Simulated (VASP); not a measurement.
# AlFe in VASP: relaxation of the atoms with PBE

Aim: the relaxation of the atoms of AlFe with PBE.

Everything below comes from runs of VASP 6.6.1. Logs are shortened: lines on timing, memory, paths and dates and some standing lists are left out, and cuts for length are marked.

**1. The structure**

The cell holds a slab with vacuum, 8 atoms: a = 2.868 Å, b = 4.056 Å, c = 11.084 Å, α = 90.00°, β = 90.00°, γ = 90.00°.

The cell was built by a generator and needn't be a form met in nature.

**2. Relaxation of the atoms, PBE**

Contents of INCAR:

```
SYSTEM = AlFe
ALGO     = Fast           ! electronic algorithm
DIPOL    = 0.5 0.5 0.500
EDIFF    = 1E-7           ! SCF threshold, eV
EDIFFG   = -0.01          ! ionic threshold
ENCUT    = 520            ! plane-wave cutoff, eV
GGA      = PE             ! functional
IBRION   = 2              ! ionic algorithm
IDIPOL   = 3            
ISIF     = 2              ! what is computed and relaxed
ISMEAR   = 1              ! smearing method
KPAR     = 2            
LASPH    = .True.         ! aspherical terms in the spheres
LCHARG   = .False.        ! write CHGCAR
LDIPOL   = .True.       
LREAL    = .False.        ! projectors in reciprocal space
LWAVE    = .False.        ! write WAVECAR
NELM     = 120            ! most SCF steps
NSW      = 90             ! ionic steps
PREC     = Accurate       ! precision mode
SIGMA    = 0.1            ! smearing width, eV
```

Contents of KPOINTS:

```
k-points
0
Gamma
  13 10 1
  0 0 0
```

Contents of POSCAR:

```
AlFe
1.0
    2.8682400000      0.0000000000      0.0000000000
    0.0000000000      4.0563038900      0.0000000000
    0.0000000000      0.0000000000     11.0844055900
Fe Al
4 4
Direct
    0.0000000000      0.0000000000      0.2255420900
    0.0000000000      0.5000000000      0.4085170700
    0.0000000000      0.0000000000      0.5914920400
    0.0000000000      0.5000000000      0.7744579100
    0.5000000000      0.5000000000      0.2255420900
    0.5000000000      0.0000000000      0.4085170700
    0.5000000000      0.5000000000      0.5914920400
    0.5000000000      0.0000000000      0.7744579100
```

Potentials or basis: VASP PAW PBE potentials, release 64 (Fe, Al).

Launch:

```bash
$ cat potpaw_PBE.64/Fe/POTCAR potpaw_PBE.64/Al/POTCAR > POTCAR
$ mpirun -np 2 vasp_std > vasp.out
```

OUTCAR:

```text
SYSTEM = AlFe
   EDIFF = 1E-7
   EDIFFG = -0.01
   ENCUT = 520
   GGA = PE
   IBRION = 2
   ISIF = 2
   ISMEAR = 1
   LASPH = .True.
   LREAL = .False.
   NELM = 120
   NSW = 90
   PREC = Accurate

 ion  position               nearest neighbor table
   1  0.000  0.000  0.226-   5 2.48   5 2.48   5 2.48   5 2.48   6 2.48   6 2.48   2 2.87   2 2.87

   2  0.000  0.500  0.409-   6 2.48   6 2.48   6 2.48   6 2.48   7 2.48   7 2.48   5 2.48   5 2.48
                             3 2.87   3 2.87   1 2.87   1 2.87
   3  0.000  0.000  0.591-   8 2.48   8 2.48   7 2.48   7 2.48   7 2.48   7 2.48   6 2.48   6 2.48
                             4 2.87   4 2.87   2 2.87   2 2.87
   4  0.000  0.500  0.774-   7 2.48   7 2.48   8 2.48   8 2.48   8 2.48   8 2.48   3 2.87   3 2.87

   5  0.500  0.500  0.226-   1 2.48   1 2.48   1 2.48   1 2.48   2 2.48   2 2.48   6 2.87   6 2.87

   6  0.500  0.000  0.409-   2 2.48   2 2.48   2 2.48   2 2.48   3 2.48   3 2.48   1 2.48   1 2.48
                             7 2.87   7 2.87   5 2.87   5 2.87
   7  0.500  0.500  0.591-   4 2.48   4 2.48   3 2.48   3 2.48   3 2.48   3 2.48   2 2.48   2 2.48
                             8 2.87   8 2.87   6 2.87   6 2.87
   8  0.500  0.000  0.774-   3 2.48   3 2.48   4 2.48   4 2.48   4 2.48   4 2.48   7 2.87   7 2.87

  LATTYP: Found a simple orthorhombic cell.
 ALAT       =     2.8682400000
 B/A-ratio  =     1.4142135560
 C/A-ratio  =     3.8645321138

  Lattice vectors:

 A1 = (   2.8682400000,   0.0000000000,   0.0000000000)
 A2 = (   0.0000000000,   4.0563038900,   0.0000000000)
 A3 = (   0.0000000000,   0.0000000000,  11.0844055900)

Analysis of symmetry for initial positions (statically):
=====================================================================
 Subroutine PRICEL returns:
 Original cell was already a primitive cell.

 Routine SETGRP: Setting up the symmetry group for a
 simple orthorhombic supercell.

 Subroutine GETGRP returns: Found  8 space group operations
 (whereof  4 operations were pure point group operations)
 out of a pool of  8 trial point group operations.

The static configuration has the point symmetry C_2v.
 The point group associated with its full space group is D_2h.

Analysis of symmetry for dynamics (positions and initial velocities):
=====================================================================
 Subroutine PRICEL returns:
 Original cell was already a primitive cell.

 Routine SETGRP: Setting up the symmetry group for a
 simple orthorhombic supercell.

 Subroutine GETGRP returns: Found  8 space group operations
 (whereof  4 operations were pure point group operations)
 out of a pool of  8 trial point group operations.

The dynamic configuration has the point symmetry C_2v.
 The point group associated with its full space group is D_2h.

 Subroutine INISYM returns: Found  8 space group operations
 (whereof  4 operations are pure point group operations),
 and found     1 'primitive' translations

----------------------------------------------------------------------------------------

                                     Primitive cell

  volume of cell :     128.9610

  direct lattice vectors                    reciprocal lattice vectors
     2.868240000  0.000000000  0.000000000     0.348645859  0.000000000  0.000000000
     0.000000000  4.056303890  0.000000000     0.000000000  0.246529853  0.000000000
     0.000000000  0.000000000 11.084405590     0.000000000  0.000000000  0.090216836

  length of vectors
     2.868240000  4.056303890 11.084405590     0.348645859  0.246529853  0.090216836

  position of ions in fractional coordinates (direct lattice)
     0.000000000  0.000000000  0.225542090
     0.000000000  0.500000000  0.408517070
     0.000000000  0.000000000  0.591492040
     0.000000000  0.500000000  0.774457910
     0.500000000  0.500000000  0.225542090
     0.500000000  0.000000000  0.408517070
     0.500000000  0.500000000  0.591492040
     0.500000000  0.000000000  0.774457910

  ion indices of the primitive-cell ions
   primitive index   ion index
                 1           1
                 2           2
                 3           3
                 4           4
                 5           5
                 6           6
                 7           7
[... 34 lines left out ...]
  0.307692  0.000000  0.000000      2.000000
  0.384615  0.000000  0.000000      2.000000
[... 16 lines left out ...]
  0.076923  0.300000  0.000000      4.000000
  0.153846  0.300000  0.000000      4.000000
 [... further k-points ...]
   k-points           NKPTS =     42   k-points in BZ     NKDIM =     42   number of bands    NBANDS=     27
   number of dos      NEDOS =    301   number of ions     NIONS =      8
   total plane-waves  NPLWV =  60480
   dimension x,y,z NGX =    24 NGY =   30 NGZ =   84
   dimension x,y,z NGXF=    48 NGYF=   60 NGZF=  168
   ions per type =               4   4
   NGX,Y,Z   is equivalent  to a cutoff of  13.91, 12.30, 12.60 a.u.
   NGXF,Y,Z  is equivalent  to a cutoff of  27.82, 24.59, 25.20 a.u.
 SYSTEM =  AlFe
   PREC   = accura    normal or accurate (medium, high low for compatibility)
   ISTART =      0    job   : 0-new  1-cont  2-samecut
   ICHARG =      2    charge: 1-file 2-atom 10-const
   ISPIN  =      1    spin polarized calculation?
   LNONCOLLINEAR =      F non collinear calculations
   LSORBIT =      F    spin-orbit coupling
   LASPH  =      T    aspherical Exc in radial PAW
   ENCUT  =  520.0 eV  38.22 Ry    6.18 a.u.   5.33  7.54 20.61*2*pi/ulx,y,z
   NELM   =    120;   NELMIN=  2; NELMDL= -5     # of ELM steps
   EDIFF  = 0.1E-06   stopping-criterion for ELM
   LREAL  =      F    real-space projection
   EDIFFG = -.1E-01   stopping-criterion for IOM
   NSW    =     90    number of steps for IOM
   IBRION =      2    ionic relax: 0-MD 1-quasi-New 2-CG
   NFREE  =      1    steps in history (QN), initial steepest desc. (CG)
   ISIF   =      2    stress and relaxation
   ISYM   =      2    0-nonsym 1-usesym 2-fastsym
   POTIM  = 0.5000    time-step for ionic-motion
   TEBEG  =    0.0;   TEEND  =   0.0 temperature during run
   PSTRESS=    0.0 pullay stress
   NELECT =      44.0000    total number of electrons
   NUPDOWN=      -1.0000    fix difference up-down
   EMIN   =  10.00;   EMAX   =-10.00  energy-range for DOS
   EFERMI =   0.00;   METHOD = LEGACY
   ISMEAR =     1;   SIGMA  =   0.10  broadening in eV -4-tet -1-fermi 0-gaus
   EFERMI_NEDOS =   21; number of points for ismear=-14 and -15
   IALGO  =     68    algorithm
   IMIX   =      4    mixing-type and parameters
     AMIX     =   0.40;   BMIX     =  1.00
     AMIX_MAG =   1.60;   BMIX_MAG =  1.00
  volume/ion in A,a.u.               =      16.12       108.78
  Fermi-wavevector in a.u.,A,eV,Ry     =   1.143948  2.161748 17.804814  1.308617
  Thomas-Fermi vector in A             =   2.280642
   LORBIT       =      0    0 simple, 1 ext, 2 COOP (PROOUT), +10 PAW based schemes
   GGA     = PE    functional components
   LHFCALC =     F    Hartree Fock is set to
   AEXX    =    0.0000 exact exchange contribution
   IVDW    =     0    specifies the selected vdW correction
   LEPSILON=     F    determine dielectric tensor
   LRPA    =     F    only Hartree local field effects (RPA)
 conjugate gradient relaxation of ions
 non-spin polarized calculation
 RMM-DIIS sequential band-by-band and
 Methfessel and Paxton  Order N= 1 SIGMA  =   0.10
  energy-cutoff  :      520.00
  volume of cell :      128.96
 maximum number of plane-waves:      3499
 NGX is ok and might be reduce to    24
   NGX = 11   NGY = 15   NGZ = 41

--------------------------------------- Ionic step        1  -------------------------------------------

 number of electron      43.9999989 magnetization

 Free energy of the ion-electron system (eV)
  ---------------------------------------------------
  ext. energy  EPLUGINS =         0.00000000
  ---------------------------------------------------
  free energy    TOTEN  =       -47.08616012 eV

  energy without entropy =      -47.08193898  energy(sigma->0) =      -47.08475307

------------------------ aborting loop because EDIFF is reached ----------------------------------------

  FORCE on cell =-STRESS in cart. coord.  units (eV):
  Direction    XX          YY          ZZ          XY          YZ          ZX
  --------------------------------------------------------------------------------------
  -------------------------------------------------------------------------------------
  Total       -3.8749577     -3.1536323     -1.0863958      0.0000000      0.0000000      0.0000000
  in kB      -48.1414507    -39.1798942    -13.4970940      0.0000000      0.0000000      0.0000000
  external PRESSURE =     -33.6061463 kB  Pullay stress =       0.0000000 kB
[... 107 lines left out ...]
  FREE ENERGIE OF THE ION-ELECTRON SYSTEM (eV)
  ---------------------------------------------------
  free  energy   TOTEN  =       -47.1006560554 eV

  energy  without entropy=      -47.0965592192  energy(sigma->0) =      -47.09929044

[... ionic steps 4 to 9 ...]

--------------------------------------- Ionic step       10  -------------------------------------------

 number of electron      43.9999978 magnetization

------------------------ aborting loop because EDIFF is reached ----------------------------------------
[... 79 lines left out ...]
--------------------------------------- Ionic step       12  -------------------------------------------

 number of electron      43.9999978 magnetization

 dipolmoment           0.000000      0.000000     -0.000689 electrons x Angstroem

 Free energy of the ion-electron system (eV)
  ---------------------------------------------------
  ext. energy  EPLUGINS =         0.00000000
  ---------------------------------------------------
  free energy    TOTEN  =       -47.10788575 eV

  energy without entropy =      -47.10422836  energy(sigma->0) =      -47.10666662

 E-fermi :   4.7929     XC(G=0): -10.1520

 val. band max:        4.7887688156   @ k =   0.1538   0.1000   0.0000
 cond. band min:       4.7950058726   @ k =   0.0000   0.0000   0.0000
 fundamental gap:      0.0062370570
 Fermi energy:         4.7928810812

 k-point     1 :       0.0000    0.0000    0.0000
  band No.  band energies     occupation
      1      -5.0638      2.00000
      2      -3.6952      2.00000
      3      -1.9541      2.00000
      4      -0.2217      2.00000
      5       2.1274      2.00000
      6       2.3219      2.00000
[... 709 lines left out ...]
     26       5.4857     -0.00000
     27       6.4298     -0.00000

 [... further k-points ...]

------------------------ aborting loop because EDIFF is reached ----------------------------------------

 vacuum level on the upper side and lower side of the slab       (xc-potential included)        -3.214        -3.204

  FORCE on cell =-STRESS in cart. coord.  units (eV):
  Direction    XX          YY          ZZ          XY          YZ          ZX
  --------------------------------------------------------------------------------------
  -------------------------------------------------------------------------------------
  Total       -4.3840809     -3.1813632     -1.2621470      0.0000000      0.0000000      0.0000000
  in kB      -54.4666620    -39.5244156    -15.6805811      0.0000000      0.0000000      0.0000000
  external PRESSURE =     -36.5572196 kB  Pullay stress =       0.0000000 kB
[... 23 lines left out ...]
  FREE ENERGIE OF THE ION-ELECTRON SYSTEM (eV)
  ---------------------------------------------------
  free  energy   TOTEN  =       -47.1078857514 eV

  energy  without entropy=      -47.1042283573  energy(sigma->0) =      -47.10666662

 reached required accuracy - stopping structural energy minimisation

 vacuum level on the upper side and lower side of the slab         6.147         6.158
```

Run time: 8.4 min. Hardware: 2 MPI ranks of Intel Xeon Platinum 8488C (Sapphire Rapids), shared host; peak memory 0.31 GiB.

What came out:

* Free energy: -47.1079 eV
* Energy gained by relaxing: 2.7 meV/atom
* Ionic steps: 12
* Largest force after relaxing: 0.006 eV/Å
* Band gap on the k mesh: none (metal or under the smearing width)

Forces on the atoms (eV/Å):
```
Fe   0.000  0.000  0.005
Fe   0.000  0.000  0.006
Fe   0.000  0.000 -0.006
Fe   0.000  0.000 -0.005
Al   0.000  0.000  0.001
Al   0.000  0.000  0.001
Al   0.000  0.000 -0.001
Al   0.000  0.000 -0.001
```

Step by step:
```tsv
step	energy change (eV)	largest force (eV/Å)	pressure (GPa)
1	0.0000	0.2559	-3.36
2	-0.0098	0.1614	-3.40
3	-0.0145	0.1153	-3.41
4	-0.0166	0.0645	-3.41
5	-0.0171	0.0959	-3.40
6	-0.0186	0.0783	-3.46
7	-0.0212	0.0246	-3.64
8	-0.0216	0.0193	-3.72
9	-0.0216	0.0193	-3.73
10	-0.0217	0.0198	-3.69
11	-0.0217	0.0140	-3.70
12	-0.0217	0.0056	-3.66
```

Final structure:
```cif
data_structure
_symmetry_space_group_name_H-M 'P 1'
_symmetry_Int_Tables_number 1
_cell_length_a 2.8682
_cell_length_b 4.0563
_cell_length_c 11.0844
_cell_angle_alpha 90.000
_cell_angle_beta 90.000
_cell_angle_gamma 90.000
_cell_volume 128.96
loop_
_atom_site_label
_atom_site_type_symbol
_atom_site_fract_x
_atom_site_fract_y
_atom_site_fract_z
_atom_site_occupancy
Fe1 Fe 0.00000 0.00000 0.22985 1
Fe2 Fe 0.00000 0.50000 0.40668 1
Fe3 Fe 0.00000 0.00000 0.59333 1
Fe4 Fe 0.00000 0.50000 0.77015 1
Al1 Al 0.50000 0.50000 0.21922 1
Al2 Al 0.50000 0.00000 0.41104 1
Al3 Al 0.50000 0.50000 0.58897 1
Al4 Al 0.50000 0.00000 0.78078 1
```

Levels at points of the mesh, in eV from the Fermi level:
```
           k point  band 18  band 19  band 20  band 21  band 22  band 23  band 24  band 25  band 26  band 27
(0.00, 0.00, 0.00)    -0.33    -0.28    -0.06    -0.06    -0.05    -0.04     0.00     0.09     0.12     1.56
(0.00, 0.50, 0.00)    -0.72    -0.44    -0.43     0.01     0.01     0.22     0.22     0.22     0.23     1.73
```

The «fundamental gap» in VASP's log is the distance between the sampled levels on either side of the Fermi energy, which even a metal has on a finite mesh.

A second look at the settings:

The output of the VASP run above holds a warning:

```
The minimum charge density times volume of the cell along the axis
of the dipole correction is larger 1E-1, which could mean that your
workfunction is not accurate as there is no field free region in
your cell. Please consider either increasing the size of your cell
along the dipole correction (vacuum dimension) or perhaps
increasing the precision of your calculation.
```

The vacuum is too thin. The density hasn't died away where the dipole correction puts its step in the potential, so the correction isn't reliable.

The run was repeated with 8 Å more vacuum around the slab, and nothing else changed.

The warning no longer appears.

|  | first run | second run |
| --- | --- | --- |
| dipole moment along the normal (e·Å) | -0.001 | -0.001 |
| energy per atom, σ → 0 (eV) | -5.8883 | -5.8810 |

With the change the energy per atom rises by 0.0073 eV. As far as this setting goes, the second run's values are the better ones. The other settings are as before, and weren't tested.

Both runs used VASP 6.6.1, the later one in a build with local bug fixes that don't change this comparison. The second took 25 min on one core of an Intel Xeon 6975P-C, on a shared host.
